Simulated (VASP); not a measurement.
# GaN with AM05: from relaxation to properties, part 9 of 9

What structure and properties does AM05 give GaN, and how near are they to the measured ones? The start is a cell from a database of measured crystal structures.

VASP 6.6.1, plane waves and PAW; the level of theory is named at each step.

Still holding for the runs below: Spin-orbit coupling is off here; it would split degenerate levels.

So far, gap on the k-mesh (eV): step 2 (relaxing cell and atoms (AM05)) 2.02; step 6 (density of states (AM05)) 2.02; step 9 (optical spectrum (AM05)) 2.02; step 10 (core levels (AM05)) 2.02; step 12 (starting orbitals for the hybrid) 2.01.

The database entry behind the starting cell differs from later determinations by our own check (thin film, about 0.3 % long), so it need not match the best structure at ambient conditions.

## Step 14: Band structure (TB-mBJ)

This step: TB-mBJ; plane waves and PAW (Ga_d, N) (VASP 6.6.1).

Levels along the symmetry lines show where the bands peak and cross; KPOINTS_OPT computes them in the converged potential. TB-mBJ is a local potential fitted to gaps: it costs far less than a hybrid but gives no energy.

INCAR

```
SYSTEM = GaN
PREC = Accurate
ENCUT = 520
EDIFF = 1E-06
NELM = 150
ISMEAR = 0
SIGMA = 0.05
LREAL = .FALSE.
ALGO = Normal
METAGGA = MBJ
LASPH = .TRUE.
NBANDS = 32
LORBIT = 11
LWAVE = .FALSE.
LCHARG = .FALSE.
KPAR = 4
```

POSCAR

```
GaN
1.0
    3.1804015281      0.0000000000      0.0000000000
   -1.5902007640      2.7543085176      0.0000000000
    0.0000000000      0.0000000000      5.1773553217
Ga N
2 2
Direct
    0.6666666667      0.3333333333      0.5915912693
    0.3333333333      0.6666666667      0.0915912693
    0.6666666667      0.3333333333      0.9684087307
    0.3333333333      0.6666666667      0.4684087307
```

KPOINTS

```
Automatic mesh
0
Gamma
8 8 5
0 0 0
```

KPOINTS_OPT

```
Line mode
16
Line-mode
Reciprocal
  0.00000000   0.00000000   0.00000000 GAMMA
  0.50000000   0.00000000   0.00000000 M

  0.50000000   0.00000000   0.00000000 M
  0.33333333   0.33333333   0.00000000 K

  0.33333333   0.33333333   0.00000000 K
  0.00000000   0.00000000   0.00000000 GAMMA

  0.00000000   0.00000000   0.00000000 GAMMA
  0.00000000   0.00000000   0.50000000 A

  0.00000000   0.00000000   0.50000000 A
  0.50000000   0.00000000   0.50000000 L

  0.50000000   0.00000000   0.50000000 L
  0.33333333   0.33333333   0.50000000 H

  0.33333333   0.33333333   0.50000000 H
  0.00000000   0.00000000   0.50000000 A

  0.50000000   0.00000000   0.50000000 L
  0.50000000   0.00000000   0.00000000 M

  0.33333333   0.33333333   0.00000000 K
  0.33333333   0.33333333   0.50000000 H
```

The projector-augmented-wave data sets are Ga_d and N (PBE family, release 64).

Started as:

```bash
$ mpirun -np 4 vasp_std
```

The program printed:

```text
[banner, memory and clock lines left out]
running    4 mpi-ranks, on    1 nodes
 distrk:  each k-point on    1 cores,    4 groups
 distr:  one band on    1 cores,    1 groups

 POSCAR found type information on POSCAR GaN
 POSCAR found :  2 types and       4 ions
 [... a notice as in an earlier step ...]

 LDA part: xc-table for (None), standard interpolation
 POSCAR, INCAR and KPOINTS ok, starting setup
 FFT: planning ... GRIDC
 FFT: planning ... GRID_SOFT
 FFT: planning ... GRID
 WAVECAR not read
 entering main loop
       N       E                     dE             d eps       ncg     rms          rms(c)
DAV:   1     0.537269954828E+03    0.53727E+03   -0.16058E+04  2312   0.205E+03
DAV:   2     0.248185362333E+03   -0.28908E+03   -0.26072E+03  1960   0.479E+02
DAV:   3     0.206133823903E+03   -0.42052E+02   -0.41330E+02  2264   0.131E+02
DAV:   4     0.204717924368E+03   -0.14159E+01   -0.14137E+01  2224   0.269E+01
DAV:   5     0.204692735366E+03   -0.25189E-01   -0.25188E-01  2376   0.359E+00    0.131E+01
DAV:   6     0.210888352808E+03    0.61956E+01   -0.39597E+01  3272   0.148E+02    0.867E+00
DAV:   7     0.209070570363E+03   -0.18178E+01   -0.15074E+01  2264   0.477E+01    0.662E+00
DAV:   8     0.211476820620E+03    0.24063E+01   -0.45085E+00  2408   0.224E+01    0.825E+00
DAV:   9     0.211849708604E+03    0.37289E+00   -0.85594E+00  2064   0.161E+01    0.468E+00
DAV:  10     0.213096722089E+03    0.12470E+01   -0.33613E+00  2448   0.213E+01    0.108E+00
DAV:  11     0.214625630124E+03    0.15289E+01   -0.64837E-01  2640   0.911E+00    0.302E+00
DAV:  12     0.214760137871E+03    0.13451E+00   -0.48623E-01  2832   0.104E+01    0.921E-01
DAV:  13     0.214594485739E+03   -0.16565E+00   -0.19085E-01  2456   0.454E+00    0.164E+00
DAV:  14     0.214909179677E+03    0.31469E+00   -0.45003E-02  2256   0.224E+00    0.144E+00
DAV:  15     0.214922731446E+03    0.13552E-01   -0.54775E-03  2536   0.100E+00    0.152E+00
DAV:  16     0.213999631271E+03   -0.92310E+00   -0.11400E-01  2176   0.186E+00    0.854E-01
DAV:  17     0.213003645541E+03   -0.99599E+00   -0.18441E-01  2312   0.248E+00    0.561E-01
DAV:  18     0.211931562415E+03   -0.10721E+01   -0.23595E-01  2968   0.432E+00    0.141E+00
DAV:  19     0.211671108484E+03   -0.26045E+00   -0.12166E-01  2520   0.303E+00    0.159E+00
DAV:  20     0.212232741465E+03    0.56163E+00   -0.64636E-02  1944   0.162E+00    0.879E-01
DAV:  21     0.212712441105E+03    0.47970E+00   -0.11482E-01  2760   0.324E+00    0.186E-01
DAV:  22     0.212651789184E+03   -0.60652E-01   -0.30148E-02  2664   0.162E+00    0.525E-01
DAV:  23     0.212592828093E+03   -0.58961E-01   -0.10901E-02  2200   0.684E-01    0.473E-01
DAV:  24     0.212528819730E+03   -0.64008E-01   -0.10764E-03  2584   0.393E-01    0.560E-01
DAV:  25     0.212498469231E+03   -0.30350E-01   -0.96211E-04  2208   0.215E-01    0.575E-01
DAV:  26     0.212627030557E+03    0.12856E+00   -0.41166E-03  2760   0.597E-01    0.333E-01
DAV:  27     0.212698884606E+03    0.71854E-01   -0.31651E-03  2240   0.356E-01    0.303E-01
DAV:  28     0.212738330295E+03    0.39446E-01   -0.34800E-04  2440   0.181E-01    0.262E-01
DAV:  29     0.212880583576E+03    0.14225E+00   -0.35153E-03  2320   0.354E-01    0.103E-01
DAV:  30     0.212914607001E+03    0.34023E-01   -0.13931E-03  2712   0.347E-01    0.152E-01
[...]
DAV:  47     0.213061005439E+03   -0.40518E-04   -0.23683E-08   960   0.140E-03    0.407E-04
DAV:  48     0.213060773574E+03   -0.23186E-03   -0.12086E-08   960   0.127E-03    0.124E-04
DAV:  49     0.213060681581E+03   -0.91993E-04   -0.13556E-08   960   0.852E-04    0.103E-04
DAV:  50     0.213060659224E+03   -0.22358E-04   -0.40140E-09   960   0.509E-04    0.108E-04
DAV:  51     0.213060676318E+03    0.17094E-04   -0.76727E-10   960   0.280E-04    0.157E-04
DAV:  52     0.213060670465E+03   -0.58531E-05   -0.23362E-10   960   0.129E-04    0.152E-04
DAV:  53     0.213060585624E+03   -0.84841E-04   -0.91386E-10   960   0.231E-04    0.394E-05
DAV:  54     0.213060592864E+03    0.72405E-05   -0.53368E-10   960   0.272E-04    0.645E-05
DAV:  55     0.213060566571E+03   -0.26293E-04   -0.19408E-10   960   0.205E-04    0.209E-05
DAV:  56     0.213060572992E+03    0.64211E-05   -0.14923E-10   960   0.145E-04    0.410E-05
DAV:  57     0.213060564467E+03   -0.85248E-05   -0.57198E-11   960   0.995E-05    0.250E-05
DAV:  58     0.213060564244E+03   -0.22351E-06   -0.30214E-11   960   0.619E-05
   1 F= 0.21306056E+03 E0= 0.21306056E+03  d E =-.472748E-22
 Start KPOINTS_OPT (optional k-point list driver)
k-point batch [1-30\144]
       N       E                     dE             ncg
DAV:   1     0.524626267030E+04   -0.25993E+05     2464
DAV:   2    -0.313754872335E+04   -0.83838E+04     1928
DAV:   3    -0.424697609286E+04   -0.11094E+04     2272
DAV:   4    -0.428019942146E+04   -0.33223E+02     2248
DAV:   5    -0.428076530596E+04   -0.56588E+00     2360
DAV:   6    -0.428079116807E+04   -0.25862E-01     2776
DAV:   7    -0.428079143475E+04   -0.26668E-03     2384
DAV:   8    -0.428079143773E+04   -0.29804E-05     1944
DAV:   9    -0.428079143796E+04   -0.23111E-06     1512
[...]
k-point batch [121-144\144]
       N       E                     dE             ncg
DAV:   1     0.128760556635E+05   -0.31648E+05     1880
DAV:   2     0.608493937345E+04   -0.67911E+04     1552
DAV:   3     0.517768974332E+04   -0.90725E+03     1816
DAV:   4     0.515070158432E+04   -0.26988E+02     1856
DAV:   5     0.515024907903E+04   -0.45251E+00     1856
DAV:   6     0.515022937801E+04   -0.19701E-01     2200
DAV:   7     0.515022897516E+04   -0.40286E-03     1968
DAV:   8     0.515022897190E+04   -0.32590E-05     1672
DAV:   9     0.515022897174E+04   -0.15665E-06     1224
```

Wall time 1.9 min (4 MPI ranks of AMD EPYC 7R43, shared host); peak memory 0.74 GiB; 6.1 min of CPU time.

OUTCAR, selected parts (step 14):

```text
   NELECT =      36.0000    total number of electrons

 E-fermi :   6.1549

 k-point     1 :       0.0000    0.0000    0.0000
  band No.  band energies     occupation
    ...
     14       4.8607      2.00000
     15       4.8608      2.00000
     16       5.8015      2.00000
     17       5.8279      2.00000
     18       5.8279      2.00000
     19       8.9643      0.00000
     20      11.5478      0.00000
     21      16.5045      0.00000
     22      17.2147      0.00000
     23      17.2157      0.00000
    ...

  Total     -225.8294833   -225.8294833   -225.8270217     -0.0000000      0.0000000      0.0000000
  in kB    -7977.9022928  -7977.9022930  -7977.8153305     -0.0000001      0.0000000      0.0000000
  external PRESSURE =   -7977.8733054 kB  Pullay stress =       0.0000000 kB

 POSITION                                       TOTAL-FORCE (eV/Angst)
 -----------------------------------------------------------------------------------
      1.59020      0.91810      3.06288         0.000000     -0.000000      0.069505
     -0.00000      1.83621      0.47420        -0.000000      0.000000      0.069505
      1.59020      0.91810      5.01380        -0.000000      0.000000     -0.069505
     -0.00000      1.83621      2.42512         0.000000      0.000000     -0.069505
 -----------------------------------------------------------------------------------
    total drift:                               -0.000002     -0.000003      0.379320

  FREE ENERGIE OF THE ION-ELECTRON SYSTEM (eV)
  ---------------------------------------------------
  free  energy   TOTEN  =       213.0605642439 eV

  energy  without entropy=      213.0605642439  energy(sigma->0) =      213.06056424

[... 9 parts as in an earlier step ...]

[... 8 further parts left out ...]
```

This functional is a potential without an energy, so its energies, forces and stress mean nothing and are not read.

Numbers from this step:

| Item | Value |
| --- | --- |
| SCF cycles | 58 |
| bands | 32 |
| irreducible k-points | 30 |
| Fermi energy | 6.155 eV |
| least gap on mesh and path | 3.136 eV |
| least direct gap on mesh and path | 3.136 eV |

Electronic bands along the path, in eV, zero at the valence-band top; v1 is the highest filled band, c1 the lowest empty one:

```tsv
point	v4	v3	v2	v1	c1	c2	c3	c4
Γ	-0.97	-0.03	0.00	0.00	3.14	5.72	10.68	11.39
0.47 of the way	-2.38	-1.77	-0.56	-0.42	5.28	7.39	8.90	9.98
M	-3.87	-2.58	-1.96	-0.94	6.52	6.87	7.34	10.14
0.47 of the way	-3.84	-3.23	-2.11	-1.66	6.97	7.83	7.85	9.97
K	-4.85	-2.74	-2.74	-2.51	6.53	9.26	9.26	9.78
0.47 of the way	-3.62	-2.36	-1.07	-0.93	6.35	8.25	8.69	9.02
Γ	-0.97	-0.03	0.00	0.00	3.14	5.72	10.68	11.39
0.47 of the way	-0.85	-0.85	-0.13	-0.13	4.11	5.79	10.28	11.12
A	-0.49	-0.49	-0.49	-0.49	5.51	5.51	9.90	9.90
0.47 of the way	-1.84	-1.84	-1.13	-1.13	6.54	6.54	9.09	9.09
L	-1.82	-1.82	-1.77	-1.77	5.78	5.78	9.22	9.22
0.47 of the way	-2.83	-2.83	-1.50	-1.50	6.59	6.59	9.55	9.55
H	-3.84	-3.84	-1.39	-1.39	7.80	7.80	8.63	8.63
0.47 of the way	-2.06	-2.06	-1.67	-1.67	6.94	6.94	9.21	9.21
A	-0.49	-0.49	-0.49	-0.49	5.51	5.51	9.90	9.90
jump to L	-1.82	-1.82	-1.77	-1.77	5.78	5.78	9.22	9.22
0.47 of the way	-2.94	-2.34	-1.52	-1.25	5.61	6.51	9.04	9.17
M	-3.87	-2.58	-1.96	-0.94	6.52	6.87	7.34	10.14
jump to K	-4.85	-2.74	-2.74	-2.51	6.53	9.26	9.26	9.78
0.53 of the way	-4.55	-3.00	-1.95	-1.95	7.32	8.49	8.49	9.51
H	-3.84	-3.84	-1.39	-1.39	7.80	7.80	8.63	8.63
```

Of the projections kept (Ga, N), the largest for each band there; the rest of the weight can lie on other orbitals:

```tsv
point	v4	v3	v2	v1	c1	c2	c3	c4
Γ	N 0.74	N 0.78	N 0.77	N 0.77	N 0.56	Ga 0.73	N 0.79	Ga 1.00
M	N 0.61	N 0.70	N 0.68	N 0.74	Ga 0.90	Ga 0.61	Ga 0.59	N 0.59
K	Ga 0.50	N 0.66	N 0.66	N 0.67	Ga 0.91	N 0.51	N 0.51	N 0.66
Γ	N 0.74	N 0.78	N 0.77	N 0.77	N 0.56	Ga 0.73	N 0.79	Ga 1.00
A	N 0.75	N 0.75	N 0.75	N 0.75	N 0.54	N 0.54	Ga 0.66	Ga 0.66
L	N 0.71	N 0.71	N 0.71	N 0.71	Ga 0.74	Ga 0.74	Ga 0.82	Ga 0.82
```

The electronic bands as a text plot (rows in eV, shown from -6.5 to 8.6 only):

```
    8.3 |    ++    +   + ++                    +           +   ++
    7.7 |   +  +  +     +                     +++           +  ++
    7.1 |  + +++++++   ++  ++                +   ++++       + +
    6.4 | +   ++++  +++  +           +++    +        +   +++++
    5.8 |+   +            +  ++++++++   ++++          ++++++
    5.2 |   +              +      +
    4.5 |  +                +    +
    3.9 | +                     +
    3.3 |+                   +++
    2.6 |
    2.0 |
    1.4 |
    0.7 |
    0.1 |**                  ****
   -0.5 | *****           **** * ****                 ***
   -1.1 |*** ******     ** ******   ****     ****    **   ***   *
   -1.8 | ***  *****   ** * *    *   ********    *****   ****  *
   -2.4 |  ******* ***** * **               *     *      ******
   -3.0 |    *    ***** * *       *          *   *        *   **
   -3.7 |   * * ****   ****       ****        ***    ****  **   *
   -4.3 |    ***    * * *             *             *          **
   -4.9 |      **********        *     *          **       ****
   -5.6 |   ****  ***    **     *       **   *****       **    **
   -6.2 |***    **         *****          ***            ****
         Γ      M    K        Γ   A       L    H       A|L M|K  H
```

The gap moves by +1.12 eV against AM05.

## Step 15: What came out

| Quantity | Value |
| --- | --- |
| relaxed volume | 11.34 Å³/atom |
| relaxed conventional cell a, b, c | 3.180, 3.180, 5.177 Å; angles 90.0, 90.0, 120.0° |
| space group after relaxing, within 0.02 Å | P6_3mc (No. 186) |
| band gap | 2.02 eV, direct |
| gap among the points of the DOS mesh alone, an upper bound | 2.02 eV |
| static dielectric constant from modes and Born charges, mean | 10.4 |
| electronic dielectric constant, mean | 5.72 |
| highest zone-centre mode | 678 cm⁻¹ |
| bulk modulus (Hill) | 184 GPa |
| shear modulus (Hill) | 109 GPa |
| Debye temperature from the elastic constants | 621 K |
| strongest peak of ε2, mean over directions | 7.98 eV |
| ε1 at zero frequency, no local fields, mean | 5.85 |
| shallowest level of the frozen cores | Ga1 3p, 92.7 eV deep |
| band gap (AM05 + SOC) | 2.01 eV, direct |
| band gap (HSE06) | 3.27 eV, direct |
| band gap (TB-mBJ) | 3.14 eV, direct |

With AM05, GaN relaxes to 11.34 Å³/atom in space group P6_3mc (held by the symmetry of the run) and has a direct gap of 2.02 eV (3.27 eV with HSE06). Against the listed cell the volume lies -1.6 % (a -0.5 %, c -0.6 %). Vibrations at Γ (AM05): The highest mode in this list at Γ, 677.6 cm⁻¹, is mostly motion of N (100 % of the kinetic energy). Band structure (AM05 + SOC): The path shows a direct gap of 2.01 eV (valence top at Γ, conduction bottom at Γ). Band structure (HSE06): The path shows a direct gap of 3.27 eV (valence top at Γ, conduction bottom at Γ). Band structure (TB-mBJ): On this path the gap is direct, 3.14 eV, with the valence top at Γ and the conduction bottom at Γ. The other levels ran on the cell relaxed with AM05, and without spin-orbit coupling unless named. LASPH was switched on together with spin-orbit coupling, so shifts put down to the coupling hold both changes. Semilocal functionals usually underestimate gaps. Modes at Γ alone can't show that the crystal is stable at other wave vectors, and the LO-TO splitting is not included. No search among competing phases was made, and a listed structure need not be the one stable at ambient conditions. All values are for a static lattice at zero temperature.

Calculation against experiment:

```
                                       quantity  measured             AM05  AM05, spin-orbit coupling            HSE06           TB-mBJ
                         lattice constant a (Å)     3.189   3.180 (-0.3 %)                          -                -                -
                         lattice constant c (Å)     5.186   5.177 (-0.2 %)                          -                -                -
                     band gap (direct gap) (eV)     3.503  2.02 (-1.49 eV)            2.01 (-1.49 eV)  3.27 (-0.24 eV)  3.14 (-0.37 eV)
static dielectric constant (mean of the tensor)       8.9  10.40 (+16.8 %)                          -                -                -
                    Raman mode, E2(high) (cm⁻¹)       570     547 (-4.0 %)                          -                -                -
```

Cost of the run behind each band gap, in core time: AM05 3.9 min, AM05, spin-orbit coupling 12 min, HSE06 2 h, TB-mBJ 7.7 min.

Measured values from arxiv:1710.05670 (2017), pmc:6823545 (2019), arxiv:cond-mat/0501724 (2005) and arxiv:1601.01883 (2016).

How well it matches: The lattice constant a is off by -0.3 %: good agreement. The lattice constant c is off by -0.2 %: good agreement. For the band gap, of the levels listed nearest comes HSE06 (-0.24 eV, good agreement) and farthest AM05, spin-orbit coupling (-1.49 eV, a clear miss). Zero-point and thermal motion shift the measured gap. The static dielectric constant is off by +16.8 %: fair agreement. The Raman mode is off by -4.0 %: fair agreement. The grades are ours: good and fair within 0.7 and 1.5 % for the lattice constant a, 0.8 and 2 % for the lattice constant c, 10 and 25 % for the static dielectric constant and 3 and 7 % for the Raman mode. For lattice constants, static dielectric constant and Raman mode the calculation has a static lattice, without zero-point motion or thermal expansion (measured at up to 300 K).

[Lines on the potential files, build, host, timing and source positions are cut from VASP's logs without a mark.]

[Logs are printed without paths, hosts, clocks, repeated set-up lines and the standing remarks that a program may print on its own settings, such as how far it seeks lower states.]

[Hosts, paths, dates, database ids (printed as entryN), source tags and the programs' standing remarks are cut or masked in the printed files.]

[A measured line is paired with the nearest computed mode of its activity, which favours agreement.]
